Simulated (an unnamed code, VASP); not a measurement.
# Cross-check of SiTe2 between VASP and the unnamed code, part 2 of 2

Aim: how closely do two programs agree when they are given the same cell, functional and k mesh? The cell is taken from a series of runs on this material, whose earlier steps may have relaxed, scaled, displaced or heated it; both programs get it as it stands.

VASP 6.6.1 and the unnamed code.

So far: Starting point; the unnamed code: zone-centre phonons, PBEsol.

### 3. VASP: zone-centre phonons, PBEsol

Level of this step: PBEsol; plane waves and PAW (Si, Te) (VASP).

The same cell, functional, mesh and smearing now go to VASP, with its own data sets.

Lines of VASP's logs that name or quote its potential files are left out.

INCAR reads:

```
SYSTEM = SiTe2
PREC = Accurate
ENCUT = 500
EDIFF = 1E-08
NELM = 120
ISMEAR = 1
SIGMA = 0.2
LREAL = .FALSE.
ALGO = Normal
GGA = PS
NBANDS = 14
LORBIT = 11
LWAVE = .FALSE.
LCHARG = .FALSE.
ISIF = 2
LDIPOL = .TRUE.
IDIPOL = 3
DIPOL = 0.5 0.5 0.329
LVHAR = .TRUE.
IBRION = 8
LASPH = .TRUE.
GGA_COMPAT = .FALSE.
NELMDL = -8
KPAR = 2
```

POSCAR reads:

```
SiTe2
1.0
    3.8517940671      0.0000000000      0.0000000000
   -1.9258970336      3.2385937012      0.0000000000
    0.0000000000      0.0000000000     30.4240000000
Si Te
1 2
Direct
    0.0000000000      0.0000000000      0.3286878780
    0.3363311460      0.6726622919      0.3813394777
    0.6636688540      0.3273377081      0.2760362783
```

KPOINTS reads:

```
Automatic mesh
0
Gamma
15 15 1
0 0 0
```

PAW data sets: Si and Te (PBE family, release 64).

Command:

```
mpirun -np 2 vasp_std
```

Numbers of over 12 decimals in the logs are rounded to 6 here.

Output:

```text
[banner, memory and clock lines left out]
running    2 mpi-ranks, on    1 nodes
 distrk:  each k-point on    1 cores,    2 groups
 distr:  one band on    1 cores,    1 groups

 POSCAR found type information on POSCAR SiTe
 POSCAR found :  2 types and       3 ions
|                                                                             |
|               ----> ADVICE to this user running VASP <----                  |
|                                                                             |
|     You enforced a specific xc type in the INCAR file but a different       |
|     [... a line on the potential file left out ...]
|     I HOPE YOU KNOW WHAT YOU ARE DOING!                                     |
|                                                                             |

 LDA part: xc-table for (Slater+PW92), standard interpolation
 POSCAR, INCAR and KPOINTS ok, starting setup
 FFT: planning ... GRIDC
 FFT: planning ... GRID_SOFT
 FFT: planning ... GRID
 WAVECAR not read
 entering main loop
       N       E                     dE             d eps       ncg     rms          rms(c)
DAV:   1     0.104057790314E+03    0.10406E+03   -0.41618E+03  1792   0.722E+02
DAV:   2    -0.229055108159E+01   -0.10635E+03   -0.99313E+02  3080   0.122E+02
DAV:   3    -0.124421431735E+02   -0.10152E+02   -0.99928E+01  2420   0.479E+01
[... 3 lines left out ...]
DAV:   7    -0.127555948275E+02   -0.51037E-05   -0.51036E-05  2972   0.346E-02
DAV:   8    -0.127555949307E+02   -0.10321E-06   -0.10307E-06  2692   0.388E-03    0.913E+00
DAV:   9    -0.126758457215E+02    0.79749E-01   -0.58974E-02  2404   0.160E+00    0.503E+00
DAV:  10    -0.126458658430E+02    0.29980E-01   -0.62623E-02  2428   0.142E+00    0.419E-01
DAV:  11    -0.126456560579E+02    0.20979E-03   -0.66882E-03  2350   0.507E-01    0.304E-01
DAV:  12    -0.126455562617E+02    0.99796E-04   -0.67559E-04  2836   0.155E-01    0.153E-01
DAV:  13    -0.126453064170E+02    0.24984E-03   -0.50825E-04  2386   0.126E-01    0.131E-01
DAV:  14    -0.126453980604E+02   -0.91643E-04   -0.59022E-05  2218   0.478E-02    0.359E-02
[...]
DAV:  23    -0.126457044360E+02   -0.15562E-05   -0.40100E-08  2302   0.598E-04    0.261E-04
DAV:  24    -0.126457060905E+02   -0.16545E-05   -0.21122E-08  2142   0.413E-04    0.247E-04
DAV:  25    -0.126457065099E+02   -0.41938E-06   -0.86802E-10  1940   0.134E-04    0.213E-04
DAV:  26    -0.126457069279E+02   -0.41803E-06   -0.36793E-09  1774   0.186E-04    0.122E-04
DAV:  27    -0.126457070170E+02   -0.89006E-07    0.29891E-10  1772   0.711E-05    0.471E-05
DAV:  28    -0.126457070428E+02   -0.25834E-07    0.60671E-10  1676   0.355E-05    0.273E-05
DAV:  29    -0.126457070539E+02   -0.11123E-07    0.72817E-10  1616   0.249E-05    0.870E-06
DAV:  30    -0.126457070546E+02   -0.65256E-09    0.76127E-10  1718   0.106E-05
   1 F= -.12645707E+02 E0= -.12645574E+02  d E =-.399171E-03
 Linear response reoptimize wavefunctions to high precision
DAV:   1    -0.126457070553E+02   -0.69429E-09    0.76367E-10  1574   0.619E-06
DAV:   2    -0.126457070552E+02    0.13642E-10    0.77601E-10  1856   0.320E-06
 Linear response DOF=           6
 Linear response progress:
  Degree of freedom:   1/  6
       N       E                     dE             d eps       ncg     rms          rms(c)
RMM:   1    -0.192490740661E-01   -0.19249E-01    0.13363E-02  4403   0.847E-01
RMM:   2    -0.165742458358E-01    0.26748E-02   -0.14692E-03  2894   0.216E-01    0.970E-02
RMM:   3    -0.166030931423E-01   -0.28847E-04   -0.66367E-05  2894   0.516E-02    0.553E-02
RMM:   4    -0.166618044187E-01   -0.58711E-04   -0.21739E-05  2911   0.255E-02    0.495E-03
RMM:   5    -0.166535427468E-01    0.82617E-05   -0.10808E-06  3121   0.644E-03    0.215E-03
RMM:   6    -0.166454978060E-01    0.80449E-05   -0.18405E-07  3121   0.217E-03    0.748E-04
RMM:   7    -0.166464216184E-01   -0.92381E-06   -0.15718E-08  3080   0.779E-04    0.270E-04
RMM:   8    -0.166469840339E-01   -0.56242E-06   -0.24272E-09  3175   0.220E-04    0.497E-05
RMM:   9    -0.166470770723E-01   -0.93038E-07   -0.12478E-09  3008   0.116E-04    0.348E-05
RMM:  10    -0.166470801660E-01   -0.30937E-08   -0.17007E-09  3330   0.312E-05    0.387E-06
 first order change of Fermi-energy   0.16149E-03
 force on displaced ion       1 direction 1 :  -3.910   0.000   0.000
 Linear response progress:
  Degree of freedom:   2/  6
       N       E                     dE             d eps       ncg     rms          rms(c)
RMM:   1    -0.188818904894E-01   -0.18882E-01    0.12655E-02  4437   0.839E-01
RMM:   2    -0.164294819894E-01    0.24524E-02   -0.14318E-03  2877   0.214E-01    0.955E-02
RMM:   3    -0.164528553766E-01   -0.23373E-04   -0.77191E-05  2971   0.529E-02    0.539E-02
RMM:   4    -0.165087519990E-01   -0.55897E-04   -0.28643E-05  3064   0.268E-02    0.105E-02
RMM:   5    -0.165064874036E-01    0.22646E-05   -0.40367E-06  3069   0.896E-03    0.307E-03
RMM:   6    -0.164955965314E-01    0.10891E-04   -0.52342E-07  3150   0.367E-03    0.994E-04
RMM:   7    -0.164941027934E-01    0.14937E-05   -0.34373E-08  3217   0.108E-03    0.483E-04
[...]
RMM:   7    -0.273446113261E-01   -0.49943E-04   -0.50777E-06  3310   0.104E-02    0.602E-03
RMM:   8    -0.273438774959E-01    0.73383E-06   -0.25003E-07  3219   0.250E-03    0.213E-03
RMM:   9    -0.273583993107E-01   -0.14522E-04   -0.99562E-07  3243   0.355E-03    0.110E-03
[... 8 lines left out ...]
RMM:  18    -0.273662700374E-01    0.17270E-06    0.28870E-08  3385   0.239E-05    0.162E-06
RMM:  19    -0.273662480758E-01    0.21962E-07    0.16824E-08  3064   0.636E-06    0.173E-06
RMM:  20    -0.273662396200E-01    0.84558E-08    0.41172E-09  2923   0.461E-06    0.210E-06
 first order change of Fermi-energy   0.25393E-01
 force on displaced ion       1 direction 3 :  -0.000   0.446  -5.079
 Linear response progress:
  Degree of freedom:   4/  6
       N       E                     dE             d eps       ncg     rms          rms(c)
RMM:   1    -0.417427393382E-01   -0.41743E-01    0.36686E-02  7626   0.105E+00
RMM:   2    -0.412767533687E-01    0.46599E-03   -0.21598E-03  5165   0.286E-01    0.722E-02
RMM:   3    -0.413383853204E-01   -0.61632E-04   -0.13923E-04  5092   0.703E-02    0.517E-02
RMM:   4    -0.414096193180E-01   -0.71234E-04   -0.20998E-05  5293   0.285E-02    0.145E-02
RMM:   5    -0.414343298040E-01   -0.24710E-04   -0.13969E-06  5428   0.912E-03    0.368E-03
RMM:   6    -0.414291912823E-01    0.51385E-05   -0.47875E-07  5516   0.269E-03    0.535E-04
RMM:   7    -0.414282502050E-01    0.94108E-06   -0.37629E-08  5796   0.787E-04    0.245E-04
RMM:   8    -0.414289193266E-01   -0.66912E-06    0.58117E-08  5642   0.334E-04    0.439E-05
RMM:   9    -0.414289474950E-01   -0.28168E-07    0.28903E-08  5921   0.104E-04    0.232E-05
RMM:  10    -0.414289215118E-01    0.25983E-07   -0.20494E-09  5611   0.420E-05    0.785E-06
RMM:  11    -0.414289270894E-01   -0.55776E-08   -0.10215E-09  5655   0.204E-05    0.488E-06
 first order change of Fermi-energy  -0.77041E-04
 force on displaced ion       2 direction 1 :  -2.571   0.004   0.001
 Linear response progress:
  Degree of freedom:   5/  6
       N       E                     dE             d eps       ncg     rms          rms(c)
RMM:   1    -0.411196634060E-01   -0.41120E-01    0.34660E-02  4336   0.104E+00
RMM:   2    -0.407043683394E-01    0.41530E-03   -0.20578E-03  2913   0.280E-01    0.712E-02
RMM:   3    -0.407660922866E-01   -0.61724E-04   -0.13345E-04  2909   0.693E-02    0.509E-02
RMM:   4    -0.408355027442E-01   -0.69410E-04   -0.21550E-05  3026   0.280E-02    0.157E-02
RMM:   5    -0.408649012707E-01   -0.29399E-04   -0.34126E-06  3119   0.102E-02    0.412E-03
RMM:   6    -0.408615193718E-01    0.33819E-05   -0.57521E-07  3101   0.357E-03    0.230E-03
RMM:   7    -0.408582684503E-01    0.32509E-05   -0.87820E-08  3152   0.149E-03    0.335E-04
RMM:   8    -0.408582419091E-01    0.26541E-07   -0.73590E-09  3286   0.432E-04    0.181E-04
RMM:   9    -0.408584804774E-01   -0.23857E-06   -0.26159E-10  3219   0.178E-04    0.339E-05
RMM:  10    -0.408584981046E-01   -0.17627E-07    0.67817E-10  3281   0.620E-05    0.134E-05
RMM:  11    -0.408584870834E-01    0.11021E-07    0.52785E-09  3284   0.393E-05    0.811E-06
RMM:  12    -0.408585210966E-01   -0.34013E-07    0.99424E-09  3455   0.300E-05    0.458E-06
RMM:  13    -0.408585154174E-01    0.56792E-08    0.11345E-08  3400   0.254E-05    0.291E-06
 first order change of Fermi-energy   0.34569E-01
 force on displaced ion       2 direction 2 :   0.000  -2.417   0.051
 Linear response progress:
  Degree of freedom:   6/  6
       N       E                     dE             d eps       ncg     rms          rms(c)
RMM:   1    -0.865911254466E-01   -0.86591E-01    0.10511E-01  5158   0.140E+00
RMM:   2    -0.762219410434E-01    0.10369E-01   -0.63709E-03  3194   0.504E-01    0.195E-01
RMM:   3    -0.734779284634E-01    0.27440E-02   -0.68051E-03  3575   0.263E-01    0.150E-01
[... 8 lines left out ...]
RMM:  12    -0.723787212593E-01    0.52844E-07    0.22792E-08  3396   0.499E-04    0.261E-04
RMM:  13    -0.723802627617E-01   -0.15415E-05   -0.25347E-07  3464   0.103E-03    0.177E-04
RMM:  14    -0.723800459432E-01    0.21682E-06   -0.25619E-07  3520   0.535E-04    0.915E-05
[...]
RMM:  19    -0.723766238748E-01    0.12418E-06   -0.14258E-09  3369   0.227E-05    0.416E-06
RMM:  20    -0.723766057887E-01    0.18086E-07    0.47836E-09  3279   0.119E-05    0.296E-06
RMM:  21    -0.723766644620E-01   -0.58673E-07    0.73820E-09  3081   0.700E-06    0.113E-06
RMM:  22    -0.723767147721E-01   -0.50310E-07    0.39698E-09  2999   0.375E-06    0.130E-06
RMM:  23    -0.723767923291E-01   -0.77557E-07    0.14221E-09  2958   0.336E-06    0.908E-07
RMM:  24    -0.723768034300E-01   -0.11101E-07    0.20988E-09  2458   0.180E-06    0.409E-07
RMM:  25    -0.723768250305E-01   -0.21601E-07    0.11999E-09  2471   0.168E-06    0.156E-07
RMM:  26    -0.723768299245E-01   -0.48940E-08    0.72542E-10  2038   0.124E-06    0.785E-08
 first order change of Fermi-energy   0.10212E+01
 force on displaced ion       2 direction 3 :  -0.000   0.067 -10.066
 Linear response finished
```

From OUTCAR (step 3):

```text
ion  position               nearest neighbor table
   1  0.000  0.000  0.329-   3 2.70   2 2.70   3 2.72   2 2.72   3 2.72   2 2.72
   2  0.336  0.673  0.381-   1 2.70   1 2.72   1 2.72
   3  0.664  0.327  0.276-   1 2.70   1 2.72   1 2.72

  LATTYP: Found a base centered orthorhombic cell.
 ALAT       =     3.8517940671
 B/A-ratio  =     1.6816027258
 C/A-ratio  =     7.8986569557

 Subroutine GETGRP returns: Found  4 space group operations
 (whereof  2 operations were pure point group operations)

The static configuration has the point symmetry C_1h.
 The point group associated with its full space group is C_2h.

 Found     64 irreducible k-points:

   k-points           NKPTS =     64   k-points in BZ     NKDIM =     64   number of bands    NBANDS=     14

   dimension x,y,z NGX =    28 NGY =   28 NGZ =  224
   dimension x,y,z NGXF=    56 NGYF=   56 NGZF=  448

   ENCUT  =  500.0 eV  36.75 Ry    6.06 a.u.   7.02  6.87 55.47*2*pi/ulx,y,z

   NELECT =      16.0000    total number of electrons

 k-points in reciprocal lattice and weights: Automatic mesh
   0.00000000  0.00000000  0.00000000       0.004
   0.06666667 -0.00000000  0.00000000       0.018
   0.13333333 -0.00000000  0.00000000       0.018
   0.20000000  0.00000000  0.00000000       0.018
   0.26666667 -0.00000000  0.00000000       0.018
   0.33333333  0.00000000  0.00000000       0.018
   0.40000000  0.00000000  0.00000000       0.018
   0.46666667  0.00000000  0.00000000       0.018
   0.00000000  0.06666667  0.00000000       0.009
[...]
0.00000000  0.46666667  0.00000000       0.009
   0.06666667  0.46666667  0.00000000       0.009

 dipolmoment           0.000000      0.000000     -0.000000 electrons x Angstroem

 average (electrostatic) potential at core
       1 -92.3731       2 -96.5367       3 -96.5367

  Total       -1.0873733     -0.8454478      0.1018898      0.0000000      0.0042214     -0.0000000
  in kB       -4.5904305     -3.5691232      0.4301356      0.0000000      0.0178209     -0.0000000
  external PRESSURE =      -2.5764727 kB  Pullay stress =       0.0000000 kB

  energy-cutoff  :      500.00
  volume of cell :      379.52
      direct lattice vectors                 reciprocal lattice vectors
     3.851794067  0.000000000  0.000000000     0.259619279  0.154387999  0.000000000
    -1.925897034  3.238593701  0.000000000     0.000000000  0.308775997  0.000000000
     0.000000000  0.000000000 30.424000000     0.000000000  0.000000000  0.032868788

 POSITION                                       TOTAL-FORCE (eV/Angst)
 -----------------------------------------------------------------------------------
      0.00000      0.00000     10.00000         0.000000      0.000000      0.000000
      0.00000      2.17848     11.60187        -0.000000      0.001338      0.032943
      1.92590      1.06011      8.39813         0.000000     -0.001338     -0.032943
 -----------------------------------------------------------------------------------
    total drift:                               -0.000000      0.000001     -0.000007

 Eigenvectors and eigenvalues of the dynamical matrix
 ----------------------------------------------------

   1 f  =    8.422448 THz    52.919802 2PiTHz  280.942628 cm-1    34.832431 meV
             X         Y         Z           dx          dy          dz
      0.000000  0.000000 10.000000     0.000000   -0.122815    0.807190
      0.000000  2.178480 11.601872    -0.000000    0.028415   -0.407275
      1.925897  1.060114  8.398128    -0.000000    0.028415   -0.407275

   2 f  =    6.222418 THz    39.096608 2PiTHz  207.557538 cm-1    25.733843 meV
             X         Y         Z           dx          dy          dz
      0.000000  0.000000 10.000000     0.000000   -0.940816   -0.089008
      0.000000  2.178480 11.601872    -0.000000    0.220689    0.069046
      1.925897  1.060114  8.398128    -0.000000    0.220689    0.069046

   3 f  =    6.145161 THz    38.611185 2PiTHz  204.980508 cm-1    25.414332 meV
             X         Y         Z           dx          dy          dz
      0.000000  0.000000 10.000000    -0.949205   -0.000000   -0.000000
      0.000000  2.178480 11.601872     0.222498    0.000000    0.000000
      1.925897  1.060114  8.398128     0.222498    0.000000    0.000000

   4 f  =    4.378584 THz    27.511455 2PiTHz  146.053842 cm-1    18.108360 meV
             X         Y         Z           dx          dy          dz
      0.000000  0.000000 10.000000    -0.000000   -0.000000    0.000000
      0.000000  2.178480 11.601872     0.000000   -0.010060   -0.707035
      1.925897  1.060114  8.398128    -0.000000    0.010060    0.707035

   5 f  =    2.472167 THz    15.533083 2PiTHz   82.462612 cm-1    10.224056 meV
             X         Y         Z           dx          dy          dz
      0.000000  0.000000 10.000000     0.000000   -0.000000   -0.000000
      0.000000  2.178480 11.601872    -0.707107    0.000000   -0.000000
      1.925897  1.060114  8.398128     0.707107   -0.000000    0.000000

   6 f  =    2.317343 THz    14.560298 2PiTHz   77.298258 cm-1     9.583758 meV
             X         Y         Z           dx          dy          dz
      0.000000  0.000000 10.000000     0.000000    0.000000    0.000000
      0.000000  2.178480 11.601872    -0.000000   -0.707035    0.010060
      1.925897  1.060114  8.398128     0.000000    0.707035   -0.010060

   7 f/i=    0.000740 THz     0.004652 2PiTHz    0.024698 cm-1     0.003062 meV
             X         Y         Z           dx          dy          dz
      0.000000  0.000000 10.000000    -0.000000   -0.314753    0.000554
      0.000000  2.178480 11.601872    -0.000000   -0.671166    0.001180
      1.925897  1.060114  8.398128    -0.000000   -0.671166    0.001180

   8 f/i=    0.001336 THz     0.008393 2PiTHz    0.044559 cm-1     0.005525 meV
             X         Y         Z           dx          dy          dz
      0.000000  0.000000 10.000000     0.314659   -0.000000    0.000000
      0.000000  2.178480 11.601872     0.671189   -0.000000    0.000000
      1.925897  1.060114  8.398128     0.671189   -0.000000    0.000000

   9 f/i=    2.616555 THz    16.440297 2PiTHz   87.278867 cm-1    10.821195 meV
             X         Y         Z           dx          dy          dz
      0.000000  0.000000 10.000000     0.000000   -0.026680   -0.583542
      0.000000  2.178480 11.601872     0.000000    0.005006   -0.573897
      1.925897  1.060114  8.398128     0.000000    0.005006   -0.573897

 ELASTIC MODULI CONTR FROM IONIC RELAXATION (kBar)
 Direction    XX          YY          ZZ          XY          YZ          ZX
 --------------------------------------------------------------------------------
 XX         -37.3677      1.3887    -67.7111     -0.0000     16.5383     -0.0000
 YY           1.3887    -33.0040    -52.1145      0.0000    -20.0296      0.0000
 ZZ         -67.7111    -52.1145   -213.2654      0.0000     -2.2198      0.0000
 XY          -0.0000      0.0000      0.0000     -0.3635      0.0000     -5.4256
 YZ          16.5383    -20.0296     -2.2198      0.0000    -18.7585      0.0000
 ZX          -0.0000      0.0000      0.0000     -5.4256      0.0000    -80.9942
 --------------------------------------------------------------------------------

 vacuum level on the upper side and lower side of the slab         2.424         2.424
```

Energies printed during the response cycles are not total energies of the cell. The PAW data sets were made with PBE, which is usual practice but a small mismatch for other functionals.

### 4. Side by side

Known differences besides the potentials themselves: the unnamed code cuts the interaction across the vacuum, VASP repeats the sheet with a dipole correction (LDIPOL); the data sets hold 36 valence electrons in the unnamed code (on its PAW soft_1 files) and 16 in VASP; the cutoff is 420 eV in the unnamed code and 500 eV in VASP; the unnamed code makes its cores anew for this functional, VASP keeps those of its PBE data sets. Total energies have different zeros and are not compared.

Both answers:

| quantity | unnamed code | VASP | difference |
| --- | --- | --- | --- |
| frequency 1 of the sorted lists (cm⁻¹) | 0.0 | -87.3 | +87.3 |

That frequency is where the two lists differ most. Here are all the zone-centre modes by rising frequency (cm⁻¹; imaginary ones negative). Three are rigid translations and should lie at zero:

| program | modes |
| --- | --- |
| unnamed code | 0.0, 0.0, 0.0, 76.5, 81.6, 145.3, 201.6, 204.6, 307.1 |
| VASP | -87.3, 0.0, 0.0, 77.3, 82.5, 146.1, 205.0, 207.6, 280.9 |

Not compared: the zone-centre modes one by one (VASP has an acoustic mode far from zero). Where the cell holds vacuum, a pressure given here is an average over it and none of the material.

### 5. What came out

| Property | Result |
| --- | --- |
| difference in frequency 1 of the sorted lists (zone-centre phonons, PBEsol) | 87 cm⁻¹ |

**Reading.** The difference in frequency 1 of the sorted lists is 87 cm⁻¹ (zone-centre phonons, PBEsol). The data sets hold unlike numbers of valence electrons (36 in the unnamed code and 16 in VASP), so part of the differences may come from the potentials. What causes the difference of the zone-centre phonons, PBEsol pair stays open here. 1 further pair of this series is not shown here. Such differences can come from data sets, numerical settings and the points named under the comparisons, not from the functional's error against experiment.

### Going back: the dipole correction in a response run

The input of VASP's phonon run in step 3 combines linear response (IBRION = 8) with the dipole correction (LDIPOL). VASP doesn't warn of that, but in this version the combination can spoil the modes that move atoms along the normal. The modes show it: a free slab can be moved in any direction at no cost, so three of them must be zero, yet only two lie within 10 cm⁻¹ of zero.

The rerun leaves the dipole correction out. Changes to INCAR:

```diff
-LDIPOL = .TRUE.
-IDIPOL = 3
-DIPOL = 0.5 0.5 0.329
-LVHAR = .TRUE.
-KPAR = 2
+KPAR = 4
```

KPAR shares the k points among the ranks. The runs side by side:

| run | LDIPOL |
| --- | --- |
| first run | on |
| rerun | off |
| finite displacements | on |

The modes in cm⁻¹, with imaginary ones negative and each column sorted, so that a row need not be the same vibration throughout:

| no. | first run | rerun | finite displacements | unnamed code, unchanged |
| --- | --- | --- | --- | --- |
| 1 | -87.3 | -0.1 | -0.1 | 0.0 |
| 2 | 0.0 | 0.0 | 0.0 | 0.0 |
| 3 | 0.0 | 0.0 | 0.0 | 0.0 |
| 4 | 77.3 | 77.3 | 77.2 | 76.5 |
| 5 | 82.5 | 82.5 | 82.4 | 81.6 |
| 6 | 146.1 | 146.0 | 146.0 | 145.3 |
| 7 | 205.0 | 205.0 | 204.9 | 201.6 |
| 8 | 207.6 | 207.8 | 207.8 | 204.6 |
| 9 | 280.9 | 309.3 | 309.5 | 307.1 |

Finite displacements (IBRION = 6) are an independent check, and do work with the dipole correction. Row by row, the rerun and that check differ by at most 0.2 cm⁻¹. The first run was on 2 MPI ranks of Intel Xeon 6975P-C (Granite Rapids), shared host. The new runs used another build of VASP 6.6.1, on 4 MPI ranks of AMD EPYC (Zen 4) in a virtual machine, shared host.

Row by row, the first run and the rerun differ most at no. 1 (-87.3 against -0.1 cm⁻¹) and no. 9 (280.9 against 309.3 cm⁻¹). Row by row, the rerun and the unnamed code differ by at most 3.4 cm⁻¹. The new values replace the first ones. The other numbers above are still those of the first settings.

[Lines on the potential files, build, host, timing and source positions are cut from VASP's logs without a mark.]

[Logs are printed without paths, hosts, clocks, repeated set-up lines and the standing remarks that a program may print on its own settings, such as how far it seeks lower states.]

[Hosts, paths, dates, database ids (printed as entryN), source tags and the programs' standing remarks are cut or masked in the printed files.]

[VASP runs that did not converge can be left out without a line of their own.]
